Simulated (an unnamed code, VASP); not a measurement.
# Cs2AgBiF6: VASP beside the unnamed code

Wanted: the spread between two codes on one cell, functional and k mesh. The cell is taken from a series of runs on this material, whose earlier steps may have relaxed, scaled, displaced or heated it; both programs get it as it stands.

Program: the unnamed code. Level of theory: plane waves, with VASP 6.6.1 beside it; HSE06 form with 10 % exact exchange, screening 0.2078 1/A. Results are calculated unless marked as measured.

In doubt: one-shot GW on d or f shells is unsure (step 3), so the values of those runs are not to be relied on.

**1. The structure**

Symmetry: Fm-3m, No. 225, cubic system. The conventional cell has a = 9.348 Å, b = 9.348 Å, c = 9.348 Å, α = 90.00°, β = 90.00°, γ = 90.00°. Nearest to Cs lie 12 F at 3.31 Å. Ag has 6 F at 2.42 Å nearest. Nearest to Bi lie 6 F at 2.26 Å. F has 1 Bi at 2.26 Å and 1 Ag at 2.42 Å and 4 Cs at 3.31 Å nearest. Farther neighbours and most contacts between anions are not listed.

**2. VASP: G0W0 gap, HSE06 form with 10 % exact exchange, screening 0.2078 1/A**

Quasiparticle shifts depend on high empty states and on the cores, so they are the hardest test of two PAW sets.

Lines of VASP's logs that name or quote its potential files are left out.

The run reads the wave functions of an earlier VASP run, which isn't shown here.

File INCAR:

```
SYSTEM = Cs2AgBiF6
PREC = Accurate
ENCUT = 520
ISMEAR = 0
SIGMA = 0.01
LREAL = .FALSE.
LHFCALC = .TRUE.
AEXX = 0.25
GGA = PE
HFSCREEN = 0.2
LASPH = .TRUE.
NBANDS = 899
PRECFOCK = Fast
ALGO = EVGW0
NELMGW = 1
ENCUTGW = 150
NOMEGA = 64
NBANDSGW = 56
LWAVE = .FALSE.
LCHARG = .FALSE.
```

File POSCAR:

```
Cs2AgBiF6
1.0
    0.0000000000      4.6740694725      4.6740694725
    4.6740694725      0.0000000000      4.6740694725
    4.6740694725      4.6740694725      0.0000000000
Cs Ag Bi F
2 1 1 6
Direct
    0.7500000000      0.7500000000      0.7500000000
    0.2500000000      0.2500000000      0.2500000000
    0.5000000000      0.5000000000      0.5000000000
    0.0000000000      0.0000000000      0.0000000000
    0.7587286400      0.2412713600      0.2412713600
    0.2412713600      0.2412713600      0.7587286400
    0.2412713600      0.7587286400      0.7587286400
    0.2412713600      0.7587286400      0.2412713600
    0.7587286400      0.2412713600      0.7587286400
    0.7587286400      0.7587286400      0.2412713600
```

File KPOINTS:

```
Automatic mesh
0
Gamma
2 2 2
0 0 0
```

Potentials, in the order of the species: Cs_sv_GW, Ag_sv_GW, Bi_d_GW and F_GW (PBE family, release 64).

On the command line:

```sh
export OMP_NUM_THREADS=3
mpirun -np 1 vasp_std
```

Numbers of over 12 decimals in the logs are rounded to 6 here.

The program printed:

```text
[banner, memory and clock lines left out]
running    1 mpi-ranks, on    1 nodes
 distrk:  each k-point on    1 cores,    1 groups
 distr:  one band on    1 cores,    1 groups
 Offloading initialized ...    1 GPUs detected
 POSCAR found type information on POSCAR CsAgBiF
 POSCAR found :  4 types and      10 ions
|                                                                             |
|           W    W    AA    RRRRR   N    N  II  N    N   GGGG   !!!           |
|           W    W   A  A   R    R  NN   N  II  NN   N  G    G  !!!           |
|           W    W  A    A  R    R  N N  N  II  N N  N  G       !!!           |
|           W WW W  AAAAAA  RRRRR   N  N N  II  N  N N  G  GGG   !            |
|           WW  WW  A    A  R   R   N   NN  II  N   NN  G    G                |
|           W    W  A    A  R    R  N    N  II  N    N   GGGG   !!!           |
|                                                                             |
|     The default for ENCUTGWSOFT is different in this version of VASP.       |
|     please manually set ENCUTGWSOFT =150 in the INCAR file.                 |
|                                                                             |

 LDA part: xc-table for (Slater+PW92), standard interpolation
 found WAVECAR, reading the header
 POSCAR, INCAR and KPOINTS ok, starting setup
 FFT: planning ... GRIDC
 FFT: planning ... GRID_SOFT
 FFT: planning ... GRID
 reading WAVECAR
 the WAVECAR file was read successfully
 initial charge from wavefunction

 The Fermi energy was updated, please check that it is located mid-gap
 values below the HOMO (VB) or above the LUMO (CB) will cause erroneous energies
 E-fermi :   3.2099

 calculate exact exchange contribution
 the WAVEDER file was read successfully
energies w=
    0.000    0.000    1.850    0.000    3.696    0.000    5.535    0.000
    7.362    0.000    9.175    0.000   10.971    0.000   12.748    0.000
   14.504    0.000   16.238    0.000   17.949    0.000   19.638    0.000
   21.304    0.000   22.948    0.000   24.572    0.000   26.177    0.000
   27.764    0.000   29.337    0.000   30.896    0.000   32.444    0.000
   33.985    0.000   35.521    0.000   37.054    0.000   38.589    0.000
   40.127    0.000   41.673    0.000   43.231    0.000   44.804    0.000
   46.396    0.000   48.011    0.000   49.656    0.000   51.333    0.000
   53.050    0.000   54.812    0.000   56.626    0.000   58.499    0.000
   60.439    0.000   62.456    0.000   64.560    0.000   66.761    0.000
   69.074    0.000   71.513    0.000   74.097    0.000   76.843    0.000
   79.777    0.000   82.926    0.000   86.321    0.000   90.001    0.000
   94.013    0.000   98.412    0.000  103.266    0.000  108.661    0.000
  114.699    0.000  121.516    0.000  129.279    0.000  138.212    0.000
  148.609    0.000  160.867    0.000  175.541    0.000  193.424    0.000
  215.690    0.000  244.159    0.000  281.808    0.000  333.862    0.000
 responsefunction array rank=     869
 LDA part: xc-table for (Slater+PW92), standard interpolation

 allocating  64 responsefunctions rank=   869
 shmem allocating  64 responsefunctions rank=   869
 response function shared by NCSHMEM nodes    1
 Doing            64  frequencies on each core in blocks of            64
NQ=   1    0.0000    0.0000    0.0000,
|.........|.........|.........|.........|.........|.........|.........|.........
 performed        955000 updates of chi_q(r,r)
 total number of BLAS operations       5773.25 Gflops
NQ=   2    0.5000    0.0000    0.0000,
|.........|.........|.........|.........|.........|.........|.........|.........
 performed       2414000 updates of chi_q(r,r)
 total number of BLAS operations      14446.49 Gflops
NQ=   3    0.5000    0.5000    0.0000,
|.........|.........|.........|.........|.........|.........|.........|.........
 performed       3772000 updates of chi_q(r,r)
 total number of BLAS operations      22224.22 Gflops
 resolving degeneracies of screened two electron integrals

 calculate QP shifts <psi_nk| G(iteration)W_0 |psi_nk>: iteration 1
 entering main loop
```

OUTCAR, selected parts (step 2):

```text
ion  position               nearest neighbor table
   1  0.750  0.750  0.750-
   2  0.250  0.250  0.250-
   3  0.500  0.500  0.500-
   4  0.000  0.000  0.000-   5 2.26   6 2.26   7 2.26   8 2.26   9 2.26  10 2.26
   5  0.759  0.241  0.241-   4 2.26
   6  0.241  0.241  0.759-   4 2.26
   7  0.241  0.759  0.759-   4 2.26
   8  0.241  0.759  0.241-   4 2.26
   9  0.759  0.241  0.759-   4 2.26
  10  0.759  0.759  0.241-   4 2.26

  LATTYP: Found a face centered cubic cell.
 ALAT       =     9.3481389450

 Subroutine GETGRP returns: Found 48 space group operations
 (whereof 48 operations were pure point group operations)

The static configuration has the point symmetry O_h .

 Found      3 irreducible k-points:

   k-points           NKPTS =      3   k-points in BZ     NKDIM =      8   number of bands    NBANDS=    899

   dimension x,y,z NGX =    50 NGY =   50 NGZ =   50
   dimension x,y,z NGXF=   100 NGYF=  100 NGZF=  100

   ENCUT  =  520.0 eV  38.22 Ry    6.18 a.u.  12.29 12.29 12.29*2*pi/ulx,y,z

   NELECT =      96.0000    total number of electrons

  energy-cutoff  :      520.00
  volume of cell :      204.23
      direct lattice vectors                 reciprocal lattice vectors
     0.000000000  4.674069473  4.674069473    -0.106973164  0.106973164  0.106973164
     4.674069473  0.000000000  4.674069473     0.106973164 -0.106973164  0.106973164
     4.674069473  4.674069473  0.000000000     0.106973164  0.106973164 -0.106973164

 k-points in reciprocal lattice and weights: Automatic mesh
   0.00000000  0.00000000  0.00000000       0.125
   0.50000000  0.00000000  0.00000000       0.500
   0.50000000  0.50000000  0.00000000       0.375

 E-fermi :   3.2099

 QP shifts <psi_nk| G(iteration)W_0 |psi_nk>: iteration 1
 for sc-GW calculations column KS-energies equals QP-energies in previous step
 and V_xc(KS)=  KS-energies - (<T + V_ion + V_H > + <T+V_H+V_ion>^1  + <V_x>^1)
 k-point   1 :       0.0000    0.0000    0.0000
  band No.  KS-energies  QP-energies   sigma(KS)   V_xc(KS)     V^pw_x(r,r')   Z            occupation Imag(sigma)
    ...
     45      -0.6607      -1.8734     -26.9349     -25.4712     -30.6216       0.8285       2.0000       0.5704
     46      -0.6607      -1.8734     -26.9349     -25.4712     -30.6216       0.8285       2.0000       0.5704
     47       0.2213      -0.7881     -27.8219     -26.6021     -31.6965       0.8275       2.0000       0.5517
     48       0.2213      -0.7881     -27.8219     -26.6021     -31.6965       0.8275       2.0000       0.5517
     49       5.9990       7.0468      -9.6472     -10.8419      -6.8617       0.8770       0.0000      -0.3080
     50       5.9990       7.0468      -9.6472     -10.8419      -6.8617       0.8770       0.0000      -0.3080
     51       5.9990       7.0468      -9.6472     -10.8419      -6.8617       0.8770       0.0000      -0.3080
     52       6.4909       7.3911      -9.5106     -10.5365      -6.5267       0.8774       0.0000      -0.3297
    ...

 k-point   2 :       0.5000    0.0000    0.0000
  band No.  KS-energies  QP-energies   sigma(KS)   V_xc(KS)     V^pw_x(r,r')   Z            occupation Imag(sigma)
    ...
     45      -0.6392      -1.8456     -26.9878     -25.5362     -30.6911       0.8311       2.0000       0.5703
     46      -0.5594      -1.2859     -22.9120     -22.0361     -25.6579       0.8293       2.0000       0.4236
     47      -0.0787      -1.1715     -27.3149     -25.9992     -31.0742       0.8305       2.0000       0.5656
     48      -0.0787      -1.1715     -27.3149     -25.9992     -31.0742       0.8305       2.0000       0.5656
     49       5.3783       6.3423      -9.8191     -10.9206      -6.7459       0.8751       0.0000      -0.3174
     50       6.9089       8.1728     -11.7792     -13.2372      -9.1897       0.8668       0.0000      -0.3183
     51       6.9089       8.1728     -11.7792     -13.2372      -9.1897       0.8668       0.0000      -0.3183
     52       8.5847       9.9423     -11.9796     -13.5574      -8.9729       0.8605       0.0000      -0.4031
    ...

 k-point   3 :       0.5000    0.5000    0.0000
  band No.  KS-energies  QP-energies   sigma(KS)   V_xc(KS)     V^pw_x(r,r')   Z            occupation Imag(sigma)
    ...
     45      -0.5991      -1.7885     -27.1103     -25.6794     -30.8519       0.8313       2.0000       0.5700
     46      -0.5991      -1.7885     -27.1103     -25.6794     -30.8519       0.8313       2.0000       0.5700
     47       0.2234      -0.7873     -27.8364     -26.6162     -31.7137       0.8283       2.0000       0.5519
     48       1.0415       0.2706     -26.5912     -25.6617     -29.8921       0.8293       2.0000       0.4512
     49       6.3940       7.5405     -10.8237     -12.1380      -8.2316       0.8723       0.0000      -0.3076
     50       6.8896       8.1449     -11.5730     -13.0186      -8.8292       0.8683       0.0000      -0.3300
     51       6.8896       8.1449     -11.5730     -13.0186      -8.8292       0.8683       0.0000      -0.3300
     52       6.9933       8.0209     -10.3083     -11.4914      -7.0595       0.8686       0.0000      -0.3666
    ...
```

**Correction: the share of exact exchange, and the frequency grid**

The two programs did not start from the same functional. The comparison was meant to have 10 % exact exchange, as the headings say and as the unnamed code was given, but the INCAR of VASP's run of step 2 has AEXX = 0.25. That is a valid input, so VASP had no reason to object, and the first comparison says nothing about the programs. The ground state, the empty bands and the GW step all have to be run again with the right share.

The frequency grid is coarse too. NOMEGA = 64 has to cover frequencies up to 334 eV, and near 10 eV its points are 1.80 eV apart. A coarse grid also brings a wide broadening, because the default CSHIFT goes as OMEGAMAX/NOMEGA, and that shifts the quasiparticle levels.

The rerun takes more frequencies, sets the end of the grid's dense part (OMEGAMAX), and fixes CSHIFT so that grid and broadening can be tested one at a time. After a fresh ground state and empty bands, the GW step runs with these changes:

```diff
-AEXX = 0.25
+AEXX = 0.1
-HFSCREEN = 0.2
+HFSCREEN = 0.2078
-NOMEGA = 64
+NOMEGA = 384
+MAXMEM = 1400
+OMEGAMAX = 30
+CSHIFT = 0.2
```

MAXMEM only caps each rank's memory. Started by `mpirun -np 31 vasp_std`, it gives these band edges in OUTCAR:

```text
 k-point   3 :       0.5000    0.5000    0.0000
  band No.  KS-energies  QP-energies   sigma(KS)   V_xc(KS)     V^pw_x(r,r')   Z            occupation Imag(sigma)
    ...
     48       1.7290       0.6725     -26.3562     -25.0281     -30.1597       0.7955       2.0000       0.0395
    ...
 k-point   2 :       0.5000    0.0000    0.0000
  band No.  KS-energies  QP-energies   sigma(KS)   V_xc(KS)     V^pw_x(r,r')   Z            occupation Imag(sigma)
    ...
     49       5.0533       5.9015     -10.4012     -11.4127      -7.0002       0.8384       0.0000      -0.0302
```

All runs of the test:

| run | NOMEGA | OMEGAMAX (eV) | CSHIFT (eV) | spacing near 10 eV (eV) | gap (eV) |
| --- | --- | --- | --- | --- | --- |
| first run | 64 | default | default | 1.80 | 6.072 |
| with AEXX mended | 64 | default | default | 1.59 | 5.709 |
| test | 192 | 30 | 0.4 | 0.30 | 5.227 |
| test | 192 | 30 | 0.2 | 0.30 | 5.225 |
| rerun | 384 | 30 | 0.2 | 0.15 | 5.229 |

Doubling the grid from 192 to 384 points moves the gap by 4 meV. Halving the broadening from 0.4 to 0.2 eV moves it by 2 meV. That leaves about 0.02 eV of doubt from the frequency integration. The first run was on 1 × NVIDIA H100 80GB HBM3 (shared with other runs) with 1 MPI rank × 3 threads of AMD EPYC 7R13 (Zen 3), shared host. The new runs used another build of VASP 6.6.1, on 31 MPI ranks of AMD EPYC (Zen 4) in a virtual machine, shared host.

The quasiparticle gap on this mesh is 5.23 eV, not 6.07 eV: the first set-up put it 0.84 eV (16 %) too high. The smallest direct gap goes from 7.27 to 6.50 eV. Convergence in the bands, the response cutoff and the k mesh is a separate matter, which this test doesn't settle.

(Continued in part 2 of 2.)

[Lines on the potential files, build, host, timing and source positions are cut from VASP's logs without a mark.]

[Logs are printed without paths, hosts, clocks, repeated set-up lines and the standing remarks that a program may print on its own settings, such as how far it seeks lower states.]

[Hosts, paths, dates, database ids (printed as entryN), source tags and the programs' standing remarks are cut or masked in the printed files.]

[VASP runs that did not converge can be left out without a line of their own.]
